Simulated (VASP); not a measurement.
Input of a VASP 6.6.1 run:

Contents of POSCAR:

```
PbS
1.0
    0.0000000000      3.3009775035      3.3009775035
    3.3009775035      0.0000000000      3.3009775035
    3.3009775035      3.3009775035      0.0000000000
Pb S
1 1
Direct
    0.0000000000      0.0000000000      0.0000000000
    0.2500000000      0.2500000000      0.2500000000
```

INCAR.step1

```
SYSTEM = PbS
ALGO = Normal ; EDIFF = 1E-8
ENCUT = 500 ; GGA = CA
ISMEAR = 0 ; LASPH = .TRUE.
LCHARG = .FALSE. ; LREAL = .FALSE.
LWAVE = .TRUE. ; NELM = 80
PREC = Accurate ; SIGMA = 0.01
```

The input INCAR.step2:

```
SYSTEM = PbS
ALGO = Exact ; EDIFF = 1E-8
ENCUT = 500 ; GGA = CA
ISMEAR = 0 ; ISTART = 1
LASPH = .TRUE. ; LCHARG = .FALSE.
LOPTICS = .TRUE. ; LREAL = .FALSE.
LWAVE = .TRUE. ; NBANDS = 71
NELM = 1 ; PREC = Accurate
SIGMA = 0.01
```

The input INCAR.step3:

```
SYSTEM = PbS
ALGO = EVGW0 ; EDIFF = 1E-8
ENCUT = 500 ; ENCUTGW = 80.0
GGA = CA ; ISMEAR = 0
ISTART = 1 ; LASPH = .TRUE.
LCHARG = .FALSE. ; LREAL = .FALSE.
LWAVE = .FALSE. ; NBANDS = 71
NBANDSGW = 19 ; NELMGW = 1
NOMEGA = 48 ; PREC = Accurate
PRECFOCK = Fast ; SIGMA = 0.01
```

File KPOINTS:

```
k-points
0
G
  2 2 2
  0 0 0
```

Potentials or basis: VASP PAW LDA potentials, release 64 (Pb_d_GW, S_GW).

Run with:

```console
$ cat potpaw_LDA.64/Pb_d_GW/POTCAR potpaw_LDA.64/S_GW/POTCAR > POTCAR
$ cp INCAR.step1 INCAR
$ mpirun -np 1 vasp_std > vasp.out
$ cp INCAR.step2 INCAR
$ mpirun -np 1 vasp_std > vasp.out
$ cp INCAR.step3 INCAR
$ mpirun -np 1 vasp_std > vasp.out
```

**Question.** What does it give for the quasiparticle gap?

**Answer.** 2.71 eV.

**Question.** Estimate the least direct quasiparticle gap.

**Answer.** 2.71 eV.

**Question.** Predict the least direct gap of the starting levels on the mesh.

**Answer.** 1.11 eV.

Caveat: the k points lie up to 0.82 Å⁻¹ apart; screening cutoff and mesh are small and nothing is extrapolated, so the quasiparticle values aren't converged; spin-orbit coupling is left out, which moves the levels of the heavy elements.

Follow-up:

The output of the VASP run above holds a warning:

```
Automatic setting of frequency mesh for GW failed. Frequency mesh
properly not suitable for determining QP energies. Consider
increasing number of kpoints.
```

The frequency grid, with NOMEGA = 48 and OMEGAMAX left to VASP, is too coarse for a Kohn–Sham gap of 1.11 eV. The warning speaks of k-points, but it appears when OMEGAMAX/NOMEGA is more than about half the Kohn–Sham gap, and a denser frequency grid ends it on the same k mesh.

The run was repeated with these lines in the INCAR, all else as before:

```
NOMEGA = 96
OMEGAMAX = 30
```

The warning no longer appears. A third run, with NOMEGA = 192, tests whether that is enough.

|  | first run | second run | third run |
| --- | --- | --- | --- |
| quasiparticle gap (eV) | 2.71 | 1.82 | 1.80 |

The coarse grid made the gap 0.89 eV wider than the second run's. Refining further moves it by only 0.02 eV, so about 1.80 eV is the value to keep from these settings. The k mesh, the bands and the response cutoff are unchanged, so this says nothing about their convergence.

All runs used VASP 6.6.1, the later ones in a build with local bug fixes that don't change this comparison. The second took 47 s on one core of an Intel Xeon 6975P-C, on a shared host.
